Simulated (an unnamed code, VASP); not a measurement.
## SbW2 in VASP and in the unnamed code

File INCAR:

```
SYSTEM = SbW2
  PREC = Accurate
  ENCUT = 600
  EDIFF = 1E-6
  ISMEAR = -1
  SIGMA = 0.05
  LREAL = .False.
  LASPH = .True.
  NELM = 100
  ALGO = Fast
  ISIF = 3
  LWAVE = .False.
  LCHARG = .False.
  GGA = PE
  IBRION = 2
  NSW = 60
  EDIFFG = -0.02
```

The input KPOINTS:

```
regular mesh
0
Gamma
  7 7 7
  0 0 0
```

The input POSCAR:

```
SbW2
1.0
    0.0000000000      3.1330100000      3.1330100000
    3.1330100000      0.0000000000      3.1330100000
    3.1330100000      3.1330100000      0.0000000000
Sb W
1 2
Direct
    0.5000000000      0.5000000000      0.5000000000
    0.2500000000      0.2500000000      0.2500000000
    0.7500000000      0.7500000000      0.7500000000
```

input.yaml

```yaml
crystal:
  lattice:
    - [0.0, 3.13301, 3.13301]
    - [3.13301, 0.0, 3.13301]
    - [3.13301, 3.13301, 0.0]
  atoms:
    - { symbol: Sb, position: [0.5, 0.5, 0.5] }
    - { symbol: W, position: [0.25, 0.25, 0.25] }
    - { symbol: W, position: [0.75, 0.75, 0.75] }
hamiltonian:
  xc: pbe
  pseudopotentials: { kind: paw }
kpoints:
  mp_grid: { grid: [7, 7, 7] }
scf:
  occupations: { method: fermi_dirac, width: 0.05 }
output:
  forces: true
  stress: true
  eigenvalues: true
  write_density: true
  write_potential: true
  elf: true
  volumetric_format: npy
relax:
  f_tol: 0.01
  max_steps: 40
  cell: { stress_tol: 0.05 }
```

Alike in both runs: task relaxation of cell and atoms; functional PBE; k mesh 7 × 7 × 7; occupations fermi-dirac, width 0.05 eV; no spin polarisation.

```csv
,VASP,unnamed code
version,VASP 6.6.1,unnamed code
potentials or method,"VASP PAW PBE potentials, release 64 (Sb, W_sv)",unnamed-code PAW
plane-wave cutoff (eV),600,420
valence electrons in the cell,33,43
```

VASP gave:

- gap on the k mesh at the Fermi level, each at its own relaxed structure (eV): none
- relaxed volume (Å³/atom): 20.53
- relaxed cell length with the largest relative difference (Å): 4.432

Q: Which values does the unnamed code return?

A: gap on the k mesh at the Fermi level, each at its own relaxed structure (eV): none; relaxed volume (Å³/atom): 20.50; relaxed cell length with the largest relative difference (Å): 4.431.

A gap of «none» marks a metal or a gap that the smearing closes. VASP's potentials hold 33 valence electrons a cell and the unnamed code's 43, so a difference there can come from the potentials and not from the codes.

Spin-orbit coupling is off throughout. Noted on VASP's run: too few bands were computed for a metal, which may touch its energy and stress. Noted on the unnamed code's run: the plane-wave basis is chosen anew once the cell has moved, so the energies of steps on either side of that aren't comparable.

Time and hardware:

- unnamed code: 3.2 s of wall time on 2 threads of an Intel Xeon Platinum 8488C (Sapphire Rapids), started by `dft run input.yaml --threads 2 --pin off --max-ram 5632MiB --backend cpu --events-out ev --progress --plain --runs-dir out`.

Each run was timed once on a shared host, so it is rough. The unnamed code's time covers its whole relaxation, of 2 steps. The unnamed code was a development build. These times show the scale of the cost.

Checking the settings:

The output of the VASP run above holds a warning:

```
Your highest band is occupied at some k-points! Unless you are
performing a calculation for an insulator or semiconductor, without
unoccupied bands, you have included TOO FEW BANDS!! Please increase
the parameter NBANDS in file INCAR to ensure that the highest band
is unoccupied at all k-points. It is always recommended to include
a few unoccupied bands to accelerate the convergence of
molecular-dynamics runs (even for insulators or semiconductors),
since the presence of unoccupied bands improves wavefunction
prediction and helps to suppress 'band-crossings'.
```

With 20 bands the highest one wasn't always empty. A run without an empty band can't tell whether further states should be occupied, and if they should, its results are off.

So the calculation was run again with this line in the INCAR, and nothing else changed:

```
NBANDS = 28
```

The warning no longer appears.

|  | first run | second run |
| --- | --- | --- |
| relaxed volume per atom (Å³) | 20.53 | 20.53 |
| relaxed length of the first cell vector (Å) | 4.432 | 4.433 |

Here the values hardly move, which could only be known by checking.

Both runs used VASP 6.6.1, the later one in a build with local bug fixes that don't change this comparison.
